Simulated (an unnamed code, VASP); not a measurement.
# One calculation of SbTe2O, two programs

INCAR

```
PREC = Accurate
ENCUT = 600
EDIFF = 1E-6
ISMEAR = 0
SIGMA = 0.1
LREAL = False
LASPH = True
NELM = 100
ALGO = Normal
ISIF = 3
LWAVE = False
LCHARG = False
GGA = PE
IBRION = 2
NSW = 90
EDIFFG = -0.04
```

KPOINTS

```
regular mesh
0
Gamma
  4 4 4
```

POSCAR

```
SbTe2O
1.0
    4.3837545200      0.0000000000      0.0000000000
    0.0000000000      4.3837545200      0.0000000000
    0.0000000000      0.0000000000      5.9826718600
Sb Te O
1 2 1
Direct
    0.0000000000      0.0000000000      0.0000000000
    0.0000000000      0.0000000000      0.5000000000
    0.5000000000      0.5000000000      0.0000000000
    0.5000000000      0.5000000000      0.5000000000
```

Input for the unnamed code:

```yaml
crystal:
  lattice:
    - [4.38375452, 0.0, 0.0]
    - [0.0, 4.38375452, 0.0]
    - [0.0, 0.0, 5.98267186]
  atoms:
    - { symbol: Sb, position: [0.0, 0.0, 0.0] }
    - { symbol: Te, position: [0.0, 0.0, 0.5] }
    - { symbol: Te, position: [0.5, 0.5, 0.0] }
    - { symbol: O, position: [0.5, 0.5, 0.5] }
basis:
  ecutwfc: 420
kpoints:
  mp_grid: { grid: [4, 4, 4] }
hamiltonian:
  xc: pbe
scf:
  occupations: { method: gaussian, width: 0.1 }
  lower_state_search: "off"
output:
  forces: true
  stress: true
  eigenvalues: true
relax:
  adjacent_minimum: "off"
  f_tol: 0.04
  max_steps: 70
  cell: { stress_tol: 0.4 }
```

Change from the starting cell: species swapped into the LiNdSe2 type (P4/mmm, No. 123).

Alike in both runs: task relaxation of cell and atoms; functional PBE; k mesh 4 × 4 × 4; occupations gaussian, width 0.1 eV; no spin polarisation.

|  | VASP | unnamed code |
| --- | --- | --- |
| version | VASP 6.6.1 | unnamed code |
| potentials or method | VASP PAW PBE potentials, release 64 (Sb, Te, O), cutoff 600 eV | scalar-relativistic, plane waves, PAW |
| valence electrons in the cell | 23 | 53 |

|  | VASP | unnamed code | unnamed code less VASP |
| --- | --- | --- | --- |
| gap on the k mesh at the Fermi level, each at its own relaxed structure (eV) | none | none | - |
| relaxed volume (Å³/atom) | 25.68 | 25.84 | +0.158 |
| relaxed cell length with the largest relative difference (Å) | 4.106 | 4.116 | +0.0101 |

A gap of «none» marks a metal or a gap that the smearing closes. VASP's potentials hold 23 valence electrons a cell and the unnamed code's 53, so a difference there can come from the potentials and not from the codes.

Spin-orbit coupling is off throughout. Noted on VASP's run: too few bands were computed for a metal, which may touch its energy and stress.

Cost of the runs:

|  | unnamed code | VASP |
| --- | --- | --- |
| wall time | 9.8 s | not given |
| run on | 1 thread | 1 core |
| processor | AMD EPYC 9R45 (Zen 5) | Intel Xeon Platinum 8488C (Sapphire Rapids) |
| launch command | `dft run input.yaml --threads 1 --pin off --max-ram 2560MiB --backend cpu --events-out ev --progress --plain --runs-dir out` | `mpirun -np 1 vasp_std > vasp.out` |

Each run was timed once on a shared host, so it is rough. The unnamed code's time covers its whole relaxation, of 6 steps. The unnamed code was a development build. These times show the scale of the cost.

Follow-up:

There is a warning in the output of the VASP run above:

```
Your highest band is occupied at some k-points! Unless you are
performing a calculation for an insulator or semiconductor, without
unoccupied bands, you have included TOO FEW BANDS!! Please increase
the parameter NBANDS in file INCAR to ensure that the highest band
is unoccupied at all k-points. It is always recommended to include
a few unoccupied bands to accelerate the convergence of
molecular-dynamics runs (even for insulators or semiconductors),
since the presence of unoccupied bands improves wavefunction
prediction and helps to suppress 'band-crossings'.
```

With 15 bands the highest one wasn't always empty. A run without an empty band can't tell whether further states should be occupied, and if they should, its results are off.

So the calculation was run again with this line in the INCAR, and nothing else changed:

```
NBANDS = 21
```

The warning no longer appears.

|  | first run | second run |
| --- | --- | --- |
| relaxed volume per atom (Å³) | 25.68 | 25.68 |
| relaxed length of the first cell vector (Å) | 4.106 | 4.106 |

Here the values hardly move, which could only be known by checking.

Both runs used VASP 6.6.1, the later one in a build with local bug fixes.
